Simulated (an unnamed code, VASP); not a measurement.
**SiSe2 in two plane-wave programs**

Aim: how closely do two programs agree when they are given the same cell, functional and k mesh? The cell is taken from a series of runs on this material, whose earlier steps may have relaxed, scaled, displaced or heated it; both programs get it as it stands.

Program: the unnamed code. Level of theory: plane waves, with VASP 6.6.1 beside it; PBE. Results are calculated unless marked as measured.

### 1. The starting structure

The cell holds 3 atoms: 1 Si and 2 Se. Cell: a = 3.367 Å, b = 3.367 Å, c = 30.460 Å, α = 90.0°, β = 90.0°, γ = 120.0°. Vacuum lies along c.

### 2. VASP: zone-centre phonons, PBE

Second derivatives magnify differences that forces hide, and they need a tight electronic threshold.

Lines of VASP's logs that name or quote its potential files are left out.

INCAR reads:

```
SYSTEM = SiSe2
PREC = Accurate
ENCUT = 500
EDIFF = 1E-08
NELM = 120
ISMEAR = 1
SIGMA = 0.2
LREAL = .FALSE.
ALGO = Normal
GGA = PE
NBANDS = 14
LORBIT = 11
LWAVE = .FALSE.
LCHARG = .FALSE.
ISIF = 2
LDIPOL = .TRUE.
IDIPOL = 3
DIPOL = 0.5 0.5 0.328
LVHAR = .TRUE.
IBRION = 8
LASPH = .TRUE.
GGA_COMPAT = .FALSE.
NELMDL = -8
KPAR = 2
```

POSCAR reads:

```
SiSe2
1.0
    3.3671954285      0.0000000000      0.0000000000
   -1.6835977143      2.9160767806      0.0000000000
    0.0000000000      0.0000000000     30.4600000000
Si Se
1 2
Direct
    0.3333333333      0.6666666667      0.3282994091
    0.6666666667      0.3333333333      0.3810185543
    0.6666666667      0.3333333333      0.2755802639
```

KPOINTS reads:

```
Automatic mesh
0
Gamma
15 15 1
0 0 0
```

PAW data sets: Si and Se (PBE family, release 64).

Launch:

```console
$ mpirun -np 2 vasp_std
```

Numbers of over 12 decimals in the logs are rounded to 6 here.

The program printed:

```text
[banner, memory and clock lines left out]
running    2 mpi-ranks, on    1 nodes
 distrk:  each k-point on    1 cores,    2 groups
 distr:  one band on    1 cores,    1 groups

 POSCAR found type information on POSCAR SiSe
 POSCAR found :  2 types and       3 ions
 LDA part: xc-table for (Slater+PW92), standard interpolation
 POSCAR, INCAR and KPOINTS ok, starting setup
 FFT: planning ... GRIDC
 FFT: planning ... GRID_SOFT
 FFT: planning ... GRID
 WAVECAR not read
 entering main loop
       N       E                     dE             d eps       ncg     rms          rms(c)
DAV:   1     0.120519636908E+03    0.12052E+03   -0.44983E+03   756   0.745E+02
DAV:   2     0.185985085220E+01   -0.11866E+03   -0.11059E+03  1318   0.135E+02
DAV:   3    -0.119570889059E+02   -0.13817E+02   -0.13542E+02  1036   0.594E+01
DAV:   4    -0.123229782989E+02   -0.36589E+00   -0.36386E+00  1000   0.115E+01
DAV:   5    -0.123301050337E+02   -0.71267E-02   -0.71229E-02  1006   0.162E+00
DAV:   6    -0.123303155260E+02   -0.21049E-03   -0.21048E-03  1006   0.293E-01
DAV:   7    -0.123303252590E+02   -0.97331E-05   -0.97326E-05  1070   0.575E-02
DAV:   8    -0.123303257004E+02   -0.44134E-06   -0.44125E-06  1100   0.109E-02    0.582E+00
DAV:   9    -0.122065114398E+02    0.12381E+00   -0.12183E-01   918   0.190E+00    0.336E+00
DAV:  10    -0.121748277395E+02    0.31684E-01   -0.12340E-01  1020   0.201E+00    0.382E-01
DAV:  11    -0.121743506746E+02    0.47706E-03   -0.12483E-02   942   0.672E-01    0.257E-01
DAV:  12    -0.121741561818E+02    0.19449E-03   -0.69384E-04  1114   0.168E-01    0.114E-01
DAV:  13    -0.121741209758E+02    0.35206E-04   -0.19033E-04  1120   0.820E-02    0.437E-02
DAV:  14    -0.121741254950E+02   -0.45191E-05   -0.68262E-05  1038   0.455E-02    0.198E-02
[...]
DAV:  22    -0.121743739080E+02   -0.20970E-05   -0.39039E-08   930   0.613E-04    0.241E-04
DAV:  23    -0.121743744784E+02   -0.57035E-06   -0.18231E-09   790   0.201E-04    0.238E-04
DAV:  24    -0.121743754137E+02   -0.93534E-06   -0.14496E-08   840   0.325E-04    0.964E-05
DAV:  25    -0.121743755331E+02   -0.11937E-06    0.46600E-10   732   0.119E-04    0.551E-05
DAV:  26    -0.121743756476E+02   -0.11445E-06    0.48617E-10   678   0.813E-05    0.175E-05
DAV:  27    -0.121743756596E+02   -0.12041E-07    0.10277E-09   702   0.361E-05    0.935E-06
DAV:  28    -0.121743756701E+02   -0.10543E-07    0.10636E-09   594   0.261E-05    0.268E-06
DAV:  29    -0.121743756719E+02   -0.17692E-08    0.10990E-09   696   0.138E-05
   1 F= -.12174376E+02 E0= -.12172688E+02  d E =-.506211E-02
 Linear response reoptimize wavefunctions to high precision
DAV:   1    -0.121743756725E+02   -0.61289E-09    0.11104E-09   690   0.627E-06
DAV:   2    -0.121743756725E+02    0.54570E-11    0.11054E-09   672   0.271E-06
DAV:   3    -0.121743756725E+02    0.10914E-10    0.11089E-09   552   0.133E-06
 Linear response DOF=           4
 Linear response progress:
  Degree of freedom:   1/  4
       N       E                     dE             d eps       ncg     rms          rms(c)
RMM:   1    -0.156307297039E-01   -0.15631E-01    0.49968E-03  7401   0.794E-01
RMM:   2    -0.141366659063E-01    0.14941E-02   -0.94653E-04  5132   0.185E-01    0.693E-02
RMM:   3    -0.141263639916E-01    0.10302E-04   -0.38261E-05  5070   0.373E-02    0.407E-02
RMM:   4    -0.141370330751E-01   -0.10669E-04   -0.22538E-05  5136   0.307E-02    0.453E-03
RMM:   5    -0.141153060548E-01    0.21727E-04   -0.93494E-07  5489   0.608E-03    0.157E-03
RMM:   6    -0.141066931086E-01    0.86129E-05   -0.96343E-08  5671   0.192E-03    0.579E-04
RMM:   7    -0.141073332291E-01   -0.64012E-06    0.25305E-09  5519   0.699E-04    0.654E-05
RMM:   8    -0.141071880574E-01    0.14517E-06    0.28333E-08  5817   0.118E-04    0.285E-05
RMM:   9    -0.141072937778E-01   -0.10572E-06    0.64457E-09  5675   0.589E-05    0.569E-06
RMM:  10    -0.141072742065E-01    0.19571E-07    0.16640E-08  5971   0.130E-05    0.334E-06
RMM:  11    -0.141072717200E-01    0.24865E-08   -0.84833E-10  5573   0.110E-05    0.579E-07
 first order change of Fermi-energy  -0.42689E-04
 force on displaced ion       1 direction 1 :  -4.097  -0.001   0.000
 Linear response progress:
  Degree of freedom:   2/  4
       N       E                     dE             d eps       ncg     rms          rms(c)
RMM:   1    -0.369183255378E-01   -0.36918E-01    0.22403E-02  1759   0.968E-01
RMM:   2    -0.357609674009E-01    0.11574E-02   -0.14717E-03  1302   0.232E-01    0.213E-01
RMM:   3    -0.334927872571E-01    0.22682E-02   -0.78416E-03  1523   0.240E-01    0.207E-01
RMM:   4    -0.310468499057E-01    0.24459E-02   -0.12793E-03  1282   0.124E-01    0.685E-02
RMM:   5    -0.309571956425E-01    0.89654E-04   -0.33908E-04  1345   0.871E-02    0.204E-02
RMM:   6    -0.309909987697E-01   -0.33803E-04   -0.14432E-05  1382   0.148E-02    0.146E-02
RMM:   7    -0.310405640290E-01   -0.49565E-04   -0.19294E-05  1371   0.928E-03    0.375E-03
RMM:   8    -0.310472655125E-01   -0.67015E-05   -0.49457E-06  1383   0.383E-03    0.191E-03
RMM:   9    -0.310655310511E-01   -0.18266E-04   -0.23053E-06  1363   0.425E-03    0.104E-03
RMM:  10    -0.310697720581E-01   -0.42410E-05   -0.72488E-07  1390   0.958E-04    0.563E-04
RMM:  11    -0.310779781956E-01   -0.82061E-05   -0.90509E-07  1412   0.162E-03    0.343E-04
RMM:  12    -0.310779605490E-01    0.17647E-07    0.47382E-07  1443   0.611E-04    0.147E-04
RMM:  13    -0.310781102087E-01   -0.14966E-06    0.38132E-07  1409   0.572E-04    0.474E-05
RMM:  14    -0.310780686962E-01    0.41512E-07    0.11286E-07  1474   0.225E-04    0.438E-05
RMM:  15    -0.310773076785E-01    0.76102E-06    0.18449E-08  1478   0.243E-04    0.335E-05
RMM:  16    -0.310768400484E-01    0.46763E-06    0.16207E-07  1463   0.843E-05    0.152E-05
RMM:  17    -0.310763971226E-01    0.44293E-06    0.52190E-08  1464   0.537E-05    0.814E-06
RMM:  18    -0.310762142467E-01    0.18288E-06    0.39189E-08  1447   0.275E-05    0.260E-06
RMM:  19    -0.310761785469E-01    0.35700E-07    0.63063E-09  1313   0.107E-05    0.921E-07
RMM:  20    -0.310761703944E-01    0.81525E-08   -0.37220E-09  1264   0.846E-06    0.107E-06
 first order change of Fermi-energy   0.13714E+00
 force on displaced ion       1 direction 3 :  -0.000  -0.000  -5.536
 Linear response progress:
  Degree of freedom:   3/  4
       N       E                     dE             d eps       ncg     rms          rms(c)
RMM:   1    -0.725222130749E-01   -0.72522E-01    0.46417E-02  7431   0.156E+00
RMM:   2    -0.724451729003E-01    0.77040E-04   -0.24905E-03  5054   0.293E-01    0.922E-02
RMM:   3    -0.727129646675E-01   -0.26779E-03   -0.11462E-04  5200   0.595E-02    0.520E-02
RMM:   4    -0.731413613782E-01   -0.42840E-03   -0.55752E-05  5279   0.417E-02    0.654E-03
RMM:   5    -0.731199914056E-01    0.21370E-04   -0.25148E-06  5641   0.890E-03    0.239E-03
RMM:   6    -0.731186610412E-01    0.13304E-05   -0.13871E-07  5817   0.191E-03    0.102E-03
RMM:   7    -0.731261918621E-01   -0.75308E-05   -0.42288E-08  5489   0.813E-04    0.224E-04
RMM:   8    -0.731274570073E-01   -0.12651E-05    0.49450E-09  5897   0.254E-04    0.693E-05
RMM:   9    -0.731276481350E-01   -0.19113E-06    0.39338E-08  5869   0.779E-05    0.292E-05
RMM:  10    -0.731275431368E-01    0.10500E-06    0.21800E-08  5647   0.613E-05    0.101E-05
RMM:  11    -0.731276324303E-01   -0.89293E-07    0.19842E-09  6048   0.172E-05    0.377E-06
RMM:  12    -0.731276675226E-01   -0.35092E-07    0.55162E-09  5375   0.121E-05    0.466E-07
RMM:  13    -0.731276677894E-01   -0.26685E-09    0.37408E-09  4763   0.632E-06    0.216E-07
 first order change of Fermi-energy   0.83155E-05
 force on displaced ion       2 direction 1 :   0.142   0.001  -0.000
 Linear response progress:
  Degree of freedom:   4/  4
       N       E                     dE             d eps       ncg     rms          rms(c)
RMM:   1    -0.122635816546E+00   -0.12264E+00    0.27764E-01  2085   0.195E+00
RMM:   2    -0.122467216958E+00    0.16860E-03   -0.58795E-03  1331   0.549E-01    0.239E-01
RMM:   3    -0.120375080888E+00    0.20921E-02   -0.11462E-02  1464   0.309E-01    0.218E-01
RMM:   4    -0.117305029295E+00    0.30701E-02   -0.14739E-03  1294   0.143E-01    0.601E-02
RMM:   5    -0.117378085265E+00   -0.73056E-04   -0.22143E-04  1336   0.658E-02    0.178E-02
RMM:   6    -0.117542873050E+00   -0.16479E-03   -0.87784E-06  1360   0.159E-02    0.831E-03
RMM:   7    -0.117669201909E+00   -0.12633E-03   -0.31707E-06  1398   0.816E-03    0.244E-03
RMM:   8    -0.117710745675E+00   -0.41544E-04   -0.56004E-07  1373   0.323E-03    0.136E-03
RMM:   9    -0.117774858290E+00   -0.64113E-04   -0.17927E-06  1347   0.440E-03    0.718E-04
RMM:  10    -0.117800347688E+00   -0.25489E-04   -0.16697E-07  1426   0.260E-03    0.351E-04
RMM:  11    -0.117807685918E+00   -0.73382E-05    0.66815E-07  1387   0.121E-03    0.210E-04
RMM:  12    -0.117811533819E+00   -0.38479E-05    0.25747E-07  1461   0.128E-03    0.113E-04
RMM:  13    -0.117811244731E+00    0.28909E-06    0.42934E-07  1466   0.364E-04    0.690E-05
RMM:  14    -0.117810241477E+00    0.10033E-05   -0.10677E-07  1425   0.442E-04    0.390E-05
RMM:  15    -0.117809049862E+00    0.11916E-05   -0.13404E-08  1423   0.155E-04    0.281E-05
RMM:  16    -0.117807443089E+00    0.16068E-05   -0.80058E-08  1457   0.143E-04    0.935E-06
RMM:  17    -0.117807189536E+00    0.25355E-06   -0.13289E-07  1446   0.410E-05    0.598E-06
RMM:  18    -0.117806750134E+00    0.43940E-06    0.65331E-10  1453   0.450E-05    0.305E-06
RMM:  19    -0.117806761900E+00   -0.11766E-07   -0.15311E-08  1344   0.218E-05    0.133E-06
RMM:  20    -0.117806782212E+00   -0.20312E-07   -0.67168E-09  1293   0.147E-05    0.127E-06
RMM:  21    -0.117806867764E+00   -0.85552E-07   -0.86660E-09  1284   0.139E-05    0.745E-07
RMM:  22    -0.117806899755E+00   -0.31990E-07    0.57575E-10  1084   0.108E-05    0.458E-07
RMM:  23    -0.117806944954E+00   -0.45200E-07    0.85870E-10  1236   0.116E-05    0.192E-07
RMM:  24    -0.117806953124E+00   -0.81698E-08    0.33061E-09   856   0.979E-06    0.105E-07
 first order change of Fermi-energy  -0.92110E-01
 force on displaced ion       2 direction 3 :  -0.000  -0.000 -12.143
 Linear response finished
```

From OUTCAR (step 2):

```text
ion  position               nearest neighbor table
   1  0.333  0.667  0.328-   2 2.52   3 2.52   2 2.52   3 2.52   2 2.52   3 2.52
   2  0.667  0.333  0.381-   1 2.52   1 2.52   1 2.52
   3  0.667  0.333  0.276-   1 2.52   1 2.52   1 2.52

  LATTYP: Found a hexagonal cell.
 ALAT       =     3.3671954285
 C/A-ratio  =     9.0461039897

 Subroutine GETGRP returns: Found 12 space group operations
 (whereof  6 operations were pure point group operations)

The static configuration has the point symmetry C_3v.
 The point group associated with its full space group is D_3h.

 Found     27 irreducible k-points:

   k-points           NKPTS =     27   k-points in BZ     NKDIM =     27   number of bands    NBANDS=     14

   dimension x,y,z NGX =    28 NGY =   28 NGZ =  224
   dimension x,y,z NGXF=    56 NGYF=   56 NGZF=  448

   ENCUT  =  500.0 eV  36.75 Ry    6.06 a.u.   6.14  6.14 55.54*2*pi/ulx,y,z

   NELECT =      16.0000    total number of electrons

 k-points in reciprocal lattice and weights: Automatic mesh
   0.00000000  0.00000000  0.00000000       0.004
   0.06666667  0.00000000  0.00000000       0.027
   0.13333333  0.00000000  0.00000000       0.027
   0.20000000  0.00000000  0.00000000       0.027
   0.26666667  0.00000000  0.00000000       0.027
   0.33333333  0.00000000  0.00000000       0.027
   0.40000000  0.00000000  0.00000000       0.027
   0.46666667  0.00000000  0.00000000       0.027
   0.06666667  0.06666667  0.00000000       0.027
[...]
0.33333333  0.26666667  0.00000000       0.053
   0.33333333  0.33333333  0.00000000       0.009

 dipolmoment           0.000000      0.000000      0.000000 electrons x Angstroem

 average (electrostatic) potential at core
       1 -93.5945       2 -61.4019       3 -61.4019

  Total        1.3726314      1.3726314      0.0642628     -0.0000000      0.0000000      0.0000000
  in kB        7.3530469      7.3530469      0.3442495     -0.0000000      0.0000000      0.0000000
  external PRESSURE =       5.0167811 kB  Pullay stress =       0.0000000 kB

  energy-cutoff  :      500.00
  volume of cell :      299.09
      direct lattice vectors                 reciprocal lattice vectors
     3.367195429  0.000000000  0.000000000     0.296983059  0.171463249  0.000000000
    -1.683597714  2.916076781  0.000000000     0.000000000  0.342926499  0.000000000
     0.000000000  0.000000000 30.460000000     0.000000000  0.000000000  0.032829941

 POSITION                                       TOTAL-FORCE (eV/Angst)
 -----------------------------------------------------------------------------------
     -0.00000      1.94405     10.00000         0.000000     -0.000000      0.000000
      1.68360      0.97203     11.60583        -0.000000      0.000000      0.021670
      1.68360      0.97203      8.39417        -0.000000      0.000000     -0.021670
 -----------------------------------------------------------------------------------
    total drift:                                0.000000     -0.000000      0.000004

 Eigenvectors and eigenvalues of the dynamical matrix
 ----------------------------------------------------

   1 f  =    9.964801 THz    62.610689 2PiTHz  332.389972 cm-1    41.211086 meV
             X         Y         Z           dx          dy          dz
     -0.000000  1.944051 10.000000    -0.000000    0.000000    0.737140
      1.683598  0.972026 11.605825     0.000000   -0.000000   -0.477820
      1.683598  0.972026  8.394175     0.000000   -0.000000   -0.477820

   2 f  =    6.479981 THz    40.714921 2PiTHz  216.148898 cm-1    26.799036 meV
             X         Y         Z           dx          dy          dz
     -0.000000  1.944051 10.000000    -0.569321    0.724536    0.000000
      1.683598  0.972026 11.605825     0.169724   -0.215997   -0.000000
      1.683598  0.972026  8.394175     0.169724   -0.215997    0.000000

   3 f  =    6.479981 THz    40.714921 2PiTHz  216.148898 cm-1    26.799036 meV
             X         Y         Z           dx          dy          dz
     -0.000000  1.944051 10.000000     0.724536    0.569321    0.000000
      1.683598  0.972026 11.605825    -0.215997   -0.169724   -0.000000
      1.683598  0.972026  8.394175    -0.215997   -0.169724    0.000000

   4 f  =    6.058582 THz    38.067194 2PiTHz  202.092543 cm-1    25.056271 meV
             X         Y         Z           dx          dy          dz
     -0.000000  1.944051 10.000000     0.000000   -0.000000    0.000000
      1.683598  0.972026 11.605825    -0.000000    0.000000   -0.707107
      1.683598  0.972026  8.394175     0.000000   -0.000000    0.707107

   5 f/i=    0.000620 THz     0.003898 2PiTHz    0.020695 cm-1     0.002566 meV
             X         Y         Z           dx          dy          dz
     -0.000000  1.944051 10.000000    -0.197173   -0.334731    0.000000
      1.683598  0.972026 11.605825    -0.330697   -0.561408    0.000000
      1.683598  0.972026  8.394175    -0.330697   -0.561408   -0.000000

   6 f/i=    0.000620 THz     0.003898 2PiTHz    0.020695 cm-1     0.002566 meV
             X         Y         Z           dx          dy          dz
     -0.000000  1.944051 10.000000    -0.334731    0.197173   -0.000000
      1.683598  0.972026 11.605825    -0.561408    0.330697    0.000000
      1.683598  0.972026  8.394175    -0.561408    0.330697    0.000000

   7 f/i=    2.686388 THz    16.879073 2PiTHz   89.608253 cm-1    11.110002 meV
             X         Y         Z           dx          dy          dz
     -0.000000  1.944051 10.000000     0.000000   -0.000000   -0.000000
      1.683598  0.972026 11.605825    -0.555981   -0.436904   -0.000000
      1.683598  0.972026  8.394175     0.555981    0.436904   -0.000000

   8 f/i=    2.686388 THz    16.879073 2PiTHz   89.608253 cm-1    11.110002 meV
             X         Y         Z           dx          dy          dz
     -0.000000  1.944051 10.000000     0.000000    0.000000    0.000000
      1.683598  0.972026 11.605825    -0.436904    0.555981    0.000000
      1.683598  0.972026  8.394175     0.436904   -0.555981   -0.000000

   9 f/i=    3.557277 THz    22.351030 2PiTHz  118.657983 cm-1    14.711708 meV
             X         Y         Z           dx          dy          dz
     -0.000000  1.944051 10.000000     0.000000    0.000000    0.675740
      1.683598  0.972026 11.605825    -0.000000   -0.000000    0.521237
      1.683598  0.972026  8.394175     0.000000    0.000000    0.521237

 ELASTIC MODULI CONTR FROM IONIC RELAXATION (kBar)
 Direction    XX          YY          ZZ          XY          YZ          ZX
 --------------------------------------------------------------------------------
 XX         -21.8317    -18.7867    -79.3235      0.0000      0.0000     -0.0000
 YY         -18.7867    -21.8317    -79.3235      0.0000      0.0000     -0.0000
 ZZ         -79.3235    -79.3235   -309.8217      0.0000      0.0000     -0.0000
 XY           0.0000      0.0000      0.0000     -1.5225     -0.0000      0.0000
 YZ           0.0000      0.0000      0.0000     -0.0000     -0.0000      0.0000
 ZX          -0.0000     -0.0000     -0.0000      0.0000     -0.0000      0.0000
 --------------------------------------------------------------------------------

 vacuum level on the upper side and lower side of the slab         2.171         2.171
```

Energies printed during the response cycles are not total energies of the cell.

### Correction: the dipole correction in a response run

The input of VASP's phonon run in step 2 combines linear response (IBRION = 8) with the dipole correction (LDIPOL). VASP doesn't warn of that, but in this version the combination can spoil the modes that move atoms along the normal. The modes show it: a free slab can be moved in any direction at no cost, so three of them must be zero, yet only two lie within 10 cm⁻¹ of zero.

The rerun leaves the dipole correction out. Changes to INCAR:

```diff
-LDIPOL = .TRUE.
-IDIPOL = 3
-DIPOL = 0.5 0.5 0.328
-LVHAR = .TRUE.
-KPAR = 2
+KPAR = 4
```

KPAR shares the k points among the ranks. The runs side by side:

| run | LDIPOL |
| --- | --- |
| first run | on |
| rerun | off |
| finite displacements | on |

The modes in cm⁻¹, with imaginary ones negative and each column sorted, so that a row need not be the same vibration throughout:

| no. | first run | rerun | finite displacements |
| --- | --- | --- | --- |
| 1 | -118.7 | -89.6 | -89.7 |
| 2 | -89.6 | -89.6 | -89.7 |
| 3 | -89.6 | 0.0 | 0.0 |
| 4 | 0.0 | 0.0 | 0.0 |
| 5 | 0.0 | 0.0 | 0.0 |
| 6 | 202.1 | 201.9 | 202.0 |
| 7 | 216.1 | 216.1 | 216.2 |
| 8 | 216.1 | 216.1 | 216.2 |
| 9 | 332.4 | 343.5 | 343.8 |

Finite displacements (IBRION = 6) are an independent check, and do work with the dipole correction. Row by row, the rerun and that check differ by at most 0.4 cm⁻¹. Differences are taken before rounding. The first run was on 2 MPI ranks of AMD EPYC 9R14 (Zen 4), shared host. The new runs used another build of VASP 6.6.1, on 4 MPI ranks of AMD EPYC (Zen 4) in a virtual machine, shared host.

Row by row, the first run and the rerun differ most at no. 1 (-118.7 against -89.6 cm⁻¹), no. 3 (-89.6 against 0.0 cm⁻¹) and no. 9 (332.4 against 343.5 cm⁻¹). These values supersede the first ones. Other numbers and conclusions above still rest on the first settings, and may be off too.

(Part 1 of 2 ends here.)

[Lines on the potential files, build, host, timing and source positions are cut from VASP's logs without a mark.]

[Logs are printed without paths, hosts, clocks, repeated set-up lines and the standing remarks that a program may print on its own settings, such as how far it seeks lower states.]

[Hosts, paths, dates, database ids (printed as entryN), source tags and the programs' standing remarks are cut or masked in the printed files.]

[VASP runs that did not converge can be left out without a line of their own.]
